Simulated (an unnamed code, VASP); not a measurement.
# SiC (Moissanite 3C) in two plane-wave programs, part 2 of 2

Aim: how closely do two programs agree when they are given the same cell, functional and k mesh? The cell is taken from a series of runs on this material, whose earlier steps may have relaxed, scaled, displaced or heated it; both programs get it as it stands.

VASP 6.6.1 and the unnamed code.

So far: The starting structure; the unnamed code: G0W0 gap, PBE0 form with 40 % exact exchange.

## 3. VASP: G0W0 gap, PBE0 form with 40 % exact exchange

Level of this step: G0W0 on PBE0; plane waves and PAW (Si_GW, C_GW) (VASP).

The same cell, functional and mesh now go to VASP, with its own data sets.

Lines of VASP's logs that name or quote its potential files are left out.

The run reads the wave functions of an earlier VASP run, which isn't shown here.

Contents of INCAR:

```
SYSTEM = SiC
PREC = Accurate
ENCUT = 440
ISMEAR = 0
SIGMA = 0.01
LREAL = .FALSE.
LHFCALC = .TRUE.
AEXX = 0.25
GGA = PE
LASPH = .TRUE.
NBANDS = 96
PRECFOCK = Fast
ALGO = EVGW0
NELMGW = 1
ENCUTGW = 150
NOMEGA = 64
NBANDSGW = 16
LWAVE = .FALSE.
LCHARG = .FALSE.
```

Contents of POSCAR:

```
SiC
1.0
    0.0000000000      2.1790000000      2.1790000000
    2.1790000000      0.0000000000      2.1790000000
    2.1790000000      2.1790000000      0.0000000000
Si C
1 1
Direct
    0.0000000000      0.0000000000      0.0000000000
    0.2500000000      0.2500000000      0.2500000000
```

Contents of KPOINTS:

```
Automatic mesh
0
Gamma
8 8 8
0 0 0
```

Potentials, in the order of the species: Si_GW and C_GW (PBE family, release 64).

Launch:

```bash
mpirun -np 8 vasp_std
```

Numbers of over 12 decimals in the logs are rounded to 6 here.

What it wrote:

```text
[banner, memory and clock lines left out]
running    8 mpi-ranks, on    1 nodes
 distrk:  each k-point on    8 cores,    1 groups
 distr:  one band on    1 cores,    8 groups

 POSCAR found type information on POSCAR SiC
 POSCAR found :  2 types and       2 ions
|                                                                             |
|           W    W    AA    RRRRR   N    N  II  N    N   GGGG   !!!           |
|           W    W   A  A   R    R  NN   N  II  NN   N  G    G  !!!           |
|           W    W  A    A  R    R  N N  N  II  N N  N  G       !!!           |
|           W WW W  AAAAAA  RRRRR   N  N N  II  N  N N  G  GGG   !            |
|           WW  WW  A    A  R   R   N   NN  II  N   NN  G    G                |
|           W    W  A    A  R    R  N    N  II  N    N   GGGG   !!!           |
|                                                                             |
|     For optimal performance we recommend to set                             |
|       NCORE = 2 up to number-of-cores-per-socket                            |
|     NCORE specifies how many cores store one orbital (NPAR=cpu/NCORE).      |
|     This setting can greatly improve the performance of VASP for DFT.       |
|     The default, NCORE=1 might be grossly inefficient on modern             |
|     multi-core architectures or massively parallel machines. Do your [...]  |
|     Unfortunately you need to use the default for GW and RPA                |
|     calculations (for HF NCORE is supported but not extensively tested      |
|     yet).                                                                   |
|                                                                             |

|                                                                             |
|           W    W    AA    RRRRR   N    N  II  N    N   GGGG   !!!           |
|           W    W   A  A   R    R  NN   N  II  NN   N  G    G  !!!           |
|           W    W  A    A  R    R  N N  N  II  N N  N  G       !!!           |
|           W WW W  AAAAAA  RRRRR   N  N N  II  N  N N  G  GGG   !            |
|           WW  WW  A    A  R   R   N   NN  II  N   NN  G    G                |
|           W    W  A    A  R    R  N    N  II  N    N   GGGG   !!!           |
|                                                                             |
|     The default for ENCUTGWSOFT is different in this version of VASP.       |
|     please manually set ENCUTGWSOFT =150 in the INCAR file.                 |
|                                                                             |

 LDA part: xc-table for (Slater+PW92), standard interpolation
 found WAVECAR, reading the header
 POSCAR, INCAR and KPOINTS ok, starting setup
 FFT: planning ... GRIDC
 FFT: planning ... GRID_SOFT
 FFT: planning ... GRID
 reading WAVECAR
 the WAVECAR file was read successfully
 initial charge from wavefunction

 The Fermi energy was updated, please check that it is located mid-gap
 values below the HOMO (VB) or above the LUMO (CB) will cause erroneous energies
 E-fermi :   8.2547

 calculate exact exchange contribution
 the WAVEDER file was read successfully
energies w=
    0.000    0.000    0.645    0.000    1.288    0.000    1.928    0.000
    2.564    0.000    3.195    0.000    3.819    0.000    4.436    0.000
    5.045    0.000    5.646    0.000    6.239    0.000    6.824    0.000
    7.400    0.000    7.969    0.000    8.531    0.000    9.086    0.000
    9.635    0.000   10.180    0.000   10.720    0.000   11.257    0.000
   11.793    0.000   12.327    0.000   12.862    0.000   13.398    0.000
   13.937    0.000   14.481    0.000   15.030    0.000   15.586    0.000
   16.152    0.000   16.729    0.000   17.318    0.000   17.923    0.000
   18.545    0.000   19.187    0.000   19.852    0.000   20.544    0.000
   21.266    0.000   22.022    0.000   22.818    0.000   23.657    0.000
   24.549    0.000   25.499    0.000   26.516    0.000   27.610    0.000
   28.795    0.000   30.084    0.000   31.496    0.000   33.051    0.000
   34.778    0.000   36.710    0.000   38.889    0.000   41.369    0.000
   44.222    0.000   47.541    0.000   51.455    0.000   56.142    0.000
   61.854    0.000   68.972    0.000   78.079    0.000   90.136    0.000
  106.830    0.000  131.432    0.000  171.219    0.000  246.320    0.000
 responsefunction array rank=      96
 LDA part: xc-table for (Slater+PW92), standard interpolation

 allocating   8 responsefunctions rank=    96
 shmem allocating  64 responsefunctions rank=    96
 response function shared by NCSHMEM nodes    1
 Doing            8  frequencies on each core in blocks of           64
NQ=   1    0.0000    0.0000    0.0000,
|.........|.........|.........|.........|.........|.........|.........|.........
 performed        465000 updates of chi_q(r,r)
 total number of BLAS operations         15.75 Gflops
NQ=   2    0.1250    0.0000    0.0000,
|.........|.........|.........|.........|.........|.........|.........|.........
 performed       1357000 updates of chi_q(r,r)
 total number of BLAS operations         64.96 Gflops
NQ=   3    0.2500    0.0000    0.0000,
|.........|.........|.........|.........|.........|.........|.........|.........
 performed       2249000 updates of chi_q(r,r)
 total number of BLAS operations        114.17 Gflops
NQ=   4    0.3750    0.0000    0.0000,
|.........|.........|.........|.........|.........|.........|.........|.........
 performed       3141000 updates of chi_q(r,r)
 total number of BLAS operations        170.75 Gflops
NQ=   5    0.5000    0.0000    0.0000,
|.........|.........|.........|.........|.........|.........|.........|.........
 performed       3861000 updates of chi_q(r,r)
 total number of BLAS operations        217.47 Gflops
NQ=   6    0.1250    0.1250    0.0000,
|.........|.........|.........|.........|.........|.........|.........|.........
 performed       4729000 updates of chi_q(r,r)
 total number of BLAS operations        263.05 Gflops
NQ=   7    0.2500    0.1250    0.0000,
|.........|.........|.........|.........|.........|.........|.........|.........
 performed       6248000 updates of chi_q(r,r)
 total number of BLAS operations        348.82 Gflops
NQ=   8    0.3750    0.1250    0.0000,
|.........|.........|.........|.........|.........|.........|.........|.........
 performed       7767000 updates of chi_q(r,r)
 total number of BLAS operations        436.66 Gflops
NQ=   9    0.5000    0.1250    0.0000,
|.........|.........|.........|.........|.........|.........|.........|.........
 performed       9286000 updates of chi_q(r,r)
 total number of BLAS operations        524.49 Gflops
NQ=  10   -0.3750    0.1250    0.0000,
|.........|.........|.........|.........|.........|.........|.........|.........
 performed      10805000 updates of chi_q(r,r)
 total number of BLAS operations        610.27 Gflops
NQ=  11   -0.2500    0.1250    0.0000,
|.........|.........|.........|.........|.........|.........|.........|.........
 performed      12324000 updates of chi_q(r,r)
 total number of BLAS operations        694.02 Gflops
NQ=  12   -0.1250    0.1250    0.0000,
|.........|.........|.........|.........|.........|.........|.........|.........
 performed      13548000 updates of chi_q(r,r)
 total number of BLAS operations        758.30 Gflops
NQ=  13    0.2500    0.2500    0.0000,
|.........|.........|.........|.........|.........|.........|.........|.........
 performed      14416000 updates of chi_q(r,r)
 total number of BLAS operations        807.32 Gflops
NQ=  14    0.3750    0.2500    0.0000,
|.........|.........|.........|.........|.........|.........|.........|.........
 performed      15935000 updates of chi_q(r,r)
 total number of BLAS operations        897.23 Gflops
NQ=  15    0.5000    0.2500    0.0000,
|.........|.........|.........|.........|.........|.........|.........|.........
 performed      17454000 updates of chi_q(r,r)
 total number of BLAS operations        993.53 Gflops
NQ=  16   -0.3750    0.2500    0.0000,
|.........|.........|.........|.........|.........|.........|.........|.........
 performed      18973000 updates of chi_q(r,r)
 total number of BLAS operations       1087.67 Gflops
NQ=  17   -0.2500    0.2500    0.0000,
|.........|.........|.........|.........|.........|.........|.........|.........
 performed      20197000 updates of chi_q(r,r)
 total number of BLAS operations       1165.28 Gflops
NQ=  18    0.3750    0.3750    0.0000,
|.........|.........|.........|.........|.........|.........|.........|.........
 performed      21065000 updates of chi_q(r,r)
 total number of BLAS operations       1219.07 Gflops
NQ=  19    0.5000    0.3750    0.0000,
|.........|.........|.........|.........|.........|.........|.........|.........
 performed      22584000 updates of chi_q(r,r)
 total number of BLAS operations       1313.22 Gflops
NQ=  20   -0.3750    0.3750    0.0000,
|.........|.........|.........|.........|.........|.........|.........|.........
 performed      23808000 updates of chi_q(r,r)
 total number of BLAS operations       1387.38 Gflops
NQ=  21    0.5000    0.5000    0.0000,
|.........|.........|.........|.........|.........|.........|.........|.........
 performed      24445000 updates of chi_q(r,r)
 total number of BLAS operations       1430.57 Gflops
NQ=  22    0.3750    0.2500    0.1250,
|.........|.........|.........|.........|.........|.........|.........|.........
 performed      26136000 updates of chi_q(r,r)
 total number of BLAS operations       1528.35 Gflops
NQ=  23    0.5000    0.2500    0.1250,
|.........|.........|.........|.........|.........|.........|.........|.........
 performed      28085000 updates of chi_q(r,r)
 total number of BLAS operations       1643.71 Gflops
NQ=  24   -0.3750    0.2500    0.1250,
|.........|.........|.........|.........|.........|.........|.........|.........
 performed      29666000 updates of chi_q(r,r)
 total number of BLAS operations       1746.16 Gflops
NQ=  25    0.5000    0.3750    0.1250,
|.........|.........|.........|.........|.........|.........|.........|.........
 performed      31357000 updates of chi_q(r,r)
 total number of BLAS operations       1843.94 Gflops
NQ=  26   -0.3750    0.3750    0.1250,
|.........|.........|.........|.........|.........|.........|.........|.........
 performed      33306000 updates of chi_q(r,r)
 total number of BLAS operations       1975.96 Gflops
NQ=  27   -0.2500    0.3750    0.1250,
|.........|.........|.........|.........|.........|.........|.........|.........
 performed      34887000 updates of chi_q(r,r)
 total number of BLAS operations       2078.41 Gflops
NQ=  28   -0.3750    0.5000    0.1250,
|.........|.........|.........|.........|.........|.........|.........|.........
 performed      36114000 updates of chi_q(r,r)
 total number of BLAS operations       2154.47 Gflops
NQ=  29   -0.2500    0.5000    0.2500,
|.........|.........|.........|.........|.........|.........|.........|.........
 performed      36970000 updates of chi_q(r,r)
 total number of BLAS operations       2202.80 Gflops
 resolving degeneracies of screened two electron integrals

 calculate QP shifts <psi_nk| G(iteration)W_0 |psi_nk>: iteration 1
 entering main loop
```

Parts of OUTCAR (step 3):

```text
ion  position               nearest neighbor table
   1  0.000  0.000  0.000-   2 1.89   2 1.89   2 1.89   2 1.89
   2  0.250  0.250  0.250-   1 1.89   1 1.89   1 1.89   1 1.89

  LATTYP: Found a face centered cubic cell.
 ALAT       =     4.3580000000

 Subroutine GETGRP returns: Found 24 space group operations
 (whereof 24 operations were pure point group operations)

The static configuration has the point symmetry T_d .

 Found     29 irreducible k-points:

   k-points           NKPTS =     29   k-points in BZ     NKDIM =    512   number of bands    NBANDS=     96

   dimension x,y,z NGX =    24 NGY =   24 NGZ =   24
   dimension x,y,z NGXF=    48 NGYF=   48 NGZF=   48

   ENCUT  =  440.0 eV  32.34 Ry    5.69 a.u.   5.27  5.27  5.27*2*pi/ulx,y,z

   NELECT =       8.0000    total number of electrons

  energy-cutoff  :      440.00
  volume of cell :       20.69
      direct lattice vectors                 reciprocal lattice vectors
     0.000000000  2.179000000  2.179000000    -0.229463056  0.229463056  0.229463056
     2.179000000  0.000000000  2.179000000     0.229463056 -0.229463056  0.229463056
     2.179000000  2.179000000  0.000000000     0.229463056  0.229463056 -0.229463056

 k-points in reciprocal lattice and weights: Automatic mesh
   0.00000000  0.00000000  0.00000000       0.002
   0.12500000  0.00000000  0.00000000       0.016
   0.25000000  0.00000000  0.00000000       0.016
   0.37500000  0.00000000  0.00000000       0.016
   0.50000000  0.00000000  0.00000000       0.008
   0.12500000  0.12500000  0.00000000       0.012
   0.25000000  0.12500000  0.00000000       0.047
   0.37500000  0.12500000  0.00000000       0.047
   0.50000000  0.12500000  0.00000000       0.047
[...]
-0.37500000  0.50000000  0.12500000       0.023
  -0.25000000  0.50000000  0.25000000       0.012

 E-fermi :   8.2547

 QP shifts <psi_nk| G(iteration)W_0 |psi_nk>: iteration 1
 for sc-GW calculations column KS-energies equals QP-energies in previous step
 and V_xc(KS)=  KS-energies - (<T + V_ion + V_H > + <T+V_H+V_ion>^1  + <V_x>^1)
 k-point   1 :       0.0000    0.0000    0.0000
  band No.  KS-energies  QP-energies   sigma(KS)   V_xc(KS)     V^pw_x(r,r')   Z            occupation Imag(sigma)
      1     -10.2591      -9.6829     -14.6342     -15.3977     -21.7347       0.7547       2.0000       1.1720
      2       6.7779       6.8535     -15.6726     -15.7649     -17.4545       0.8198       2.0000       0.0428
      3       6.7779       6.8535     -15.6726     -15.7649     -17.4545       0.8198       2.0000       0.0428
      4       6.7779       6.8535     -15.6726     -15.7649     -17.4545       0.8198       2.0000       0.0428
      5      15.0467      14.9265     -12.1252     -11.9771      -7.2199       0.8121       0.0000      -0.0752
      6      16.1085      16.0400     -10.5415     -10.4584      -5.7331       0.8236       0.0000      -0.0733
      7      16.1085      16.0400     -10.5415     -10.4584      -5.7331       0.8236       0.0000      -0.0733
      8      16.1085      16.0400     -10.5415     -10.4584      -5.7331       0.8236       0.0000      -0.0733
    ...

 k-point   2 :       0.1250    0.0000    0.0000
  band No.  KS-energies  QP-energies   sigma(KS)   V_xc(KS)     V^pw_x(r,r')   Z            occupation Imag(sigma)
      1      -9.9283      -9.3541     -14.6549     -15.4139     -21.6763       0.7565       2.0000       1.1287
      2       5.1511       5.2065     -15.2295     -15.2978     -17.3380       0.8127       2.0000       0.0480
      3       6.5570       6.6282     -15.5955     -15.6824     -17.4163       0.8186       2.0000       0.0431
      4       6.5570       6.6282     -15.5955     -15.6824     -17.4163       0.8186       2.0000       0.0431
      5      15.2583      15.1474     -11.4077     -11.2722      -6.5866       0.8184       0.0000      -0.0734
      6      16.4974      16.4239     -10.6129     -10.5234      -5.6957       0.8207       0.0000      -0.0774
      7      16.4974      16.4239     -10.6129     -10.5234      -5.6957       0.8207       0.0000      -0.0774
      8      16.7299      16.6616     -11.6001     -11.5159      -6.5568       0.8110       0.0000      -0.0822
    ...

 k-point   3 :       0.2500    0.0000    0.0000
  band No.  KS-energies  QP-energies   sigma(KS)   V_xc(KS)     V^pw_x(r,r')   Z            occupation Imag(sigma)
      1      -8.9610      -8.3919     -14.7336     -15.4839     -21.5313       0.7585       2.0000       1.0043
      2       2.0348       2.1107     -14.7240     -14.8200     -17.6884       0.7904       2.0000       0.0780
      3       6.1105       6.1728     -15.4883     -15.5645     -17.4051       0.8166       2.0000       0.0441
      4       6.1105       6.1728     -15.4883     -15.5645     -17.4051       0.8166       2.0000       0.0441
      5      14.7252      14.6278     -11.1569     -11.0388      -6.4959       0.8244       0.0000      -0.0678
      6      16.7635      16.6739     -10.4894     -10.3799      -5.4940       0.8192       0.0000      -0.0816
      7      16.7635      16.6739     -10.4894     -10.3799      -5.4940       0.8192       0.0000      -0.0816
      8      18.4189      18.2933     -11.8532     -11.6951      -6.2430       0.7940       0.0000      -0.1189
    ...

 k-point   4 :       0.3750    0.0000    0.0000
  band No.  KS-energies  QP-energies   sigma(KS)   V_xc(KS)     V^pw_x(r,r')   Z            occupation Imag(sigma)
      1      -7.4950      -6.9497     -14.9899     -15.7114     -21.4563       0.7558       2.0000       0.8178
      2      -0.9910      -0.8272     -14.2069     -14.4203     -18.0741       0.7674       2.0000       0.1632
      3       5.7474       5.8030     -15.4418     -15.5099     -17.4471       0.8159       2.0000       0.0449
      4       5.7474       5.8030     -15.4418     -15.5099     -17.4471       0.8159       2.0000       0.0449
      5      14.2872      14.1966     -11.2326     -11.1230      -6.6614       0.8268       0.0000      -0.0648
      6      16.2810      16.1815     -10.2217     -10.1010      -5.3500       0.8243       0.0000      -0.0778
      7      16.2810      16.1815     -10.2217     -10.1010      -5.3500       0.8243       0.0000      -0.0778
      8      19.0960      18.8606     -10.9836     -10.6850      -5.1129       0.7881       0.0000      -0.1464
    ...

[... 4 further parts left out ...]
```

## 4. Differences

Known differences besides the potentials themselves: exact exchange at q = 0 is treated differently, which shows on coarse meshes; VASP keeps PBE cores, the unnamed code makes them for the functional; fixed occupations in the unnamed code, narrow Gaussian smearing in VASP; the cutoff is 420 eV in the unnamed code and 440 eV in VASP; the unnamed code integrates over frequency by contour deformation, VASP on a grid of NOMEGA points; the unnamed code's G0W0 levels solve the quasiparticle equation, VASP's are linearised. Total energies have different zeros and are not compared.

Both answers:

| quantity | unnamed code | VASP | difference |
| --- | --- | --- | --- |
| G0W0 gap on the mesh (eV) | 3.03 | 2.73 | +0.31 |
| Kohn-Sham gap under it (eV) | 3.94 | 2.95 | +0.99 |

## 5. Outcome

```json
{"difference in G0W0 gap on the mesh (G0W0 gap, PBE0 form with 40 % exact exchange)": "0.31 eV"}
```

The difference in G0W0 gap on the mesh is 0.31 eV (G0W0 gap, PBE0 form with 40 % exact exchange). Part of the difference in the G0W0 gap can come from VASP's linearised levels. How closely two codes agree says nothing of how well the functional describes the real material.

## Correction: the share of exact exchange, and the frequency grid

The two programs did not start from the same functional. The comparison was meant to have 40 % exact exchange, as the headings say and as the unnamed code was given, but the INCAR of VASP's run of step 3 has AEXX = 0.25. That is a valid input, so VASP had no reason to object, and the first comparison says nothing about the programs. The ground state, the empty bands and the GW step all have to be run again with the right share.

The frequency grid is coarse too. NOMEGA = 64 has to cover frequencies up to 246 eV, and near 10 eV its points are 0.54 eV apart. A coarse grid also brings a wide broadening, because the default CSHIFT goes as OMEGAMAX/NOMEGA, and that shifts the quasiparticle levels.

The cure is more frequencies, with the end of the grid's dense part (OMEGAMAX) set by hand. CSHIFT is fixed as well, or the broadening would change with every grid. After a fresh ground state and empty bands, the GW step runs with these changes:

```diff
-AEXX = 0.25
+AEXX = 0.4
-NOMEGA = 64
+NOMEGA = 384
+MAXMEM = 1400
+OMEGAMAX = 30
+CSHIFT = 0.2
```

MAXMEM only caps each rank's memory. All runs of the test:

| run | NOMEGA | OMEGAMAX (eV) | CSHIFT (eV) | spacing near 10 eV (eV) | gap (eV) |
| --- | --- | --- | --- | --- | --- |
| first run | 64 | default | default | 0.54 | 2.726 |
| with AEXX mended | 64 | default | default | 0.58 | 3.043 |
| test | 192 | 30 | 0.4 | 0.30 | 3.041 |
| test | 192 | 30 | 0.2 | 0.30 | 3.034 |
| rerun | 384 | 30 | 0.2 | 0.15 | 3.033 |

Doubling the grid from 192 to 384 points moves the gap by 1 meV. Halving the broadening from 0.4 to 0.2 eV moves it by 8 meV. That leaves about 0.02 eV of doubt from the frequency integration. The first run was on 8 MPI ranks of Intel Xeon Platinum 8375C at 2.90GHz (Ice Lake), shared host. The new runs used another build of VASP 6.6.1, on 8 MPI ranks of AMD EPYC (Zen 3) in a virtual machine, shared host.

The quasiparticle gap on this mesh is 3.03 eV, not 2.73 eV: the first set-up put it 0.31 eV (10 %) too low. The smallest direct gap goes from 6.29 to 6.66 eV. Convergence in the bands, the response cutoff and the k mesh is a separate matter, which this test doesn't settle.

Beside the unnamed code, whose run is unchanged:

| quantity (eV) | unnamed code | VASP, first | VASP, rerun | difference, first | difference, rerun |
| --- | --- | --- | --- | --- | --- |
| G0W0 gap | 3.03 | 2.73 | 3.03 | +0.31 | 0.00 |
| starting gap | 3.94 | 2.95 | 3.96 | +0.99 | -0.01 |

The two programs' G0W0 gaps were 0.31 eV apart, and now agree to 0.01 eV. Most of the first difference came from VASP's set-up.

[Lines on the potential files, build, host, timing and source positions are cut from VASP's logs without a mark.]

[Logs are printed without paths, hosts, clocks, repeated set-up lines and the standing remarks that a program may print on its own settings, such as how far it seeks lower states.]

[Hosts, paths, dates, database ids (printed as entryN), source tags and the programs' standing remarks are cut or masked in the printed files.]
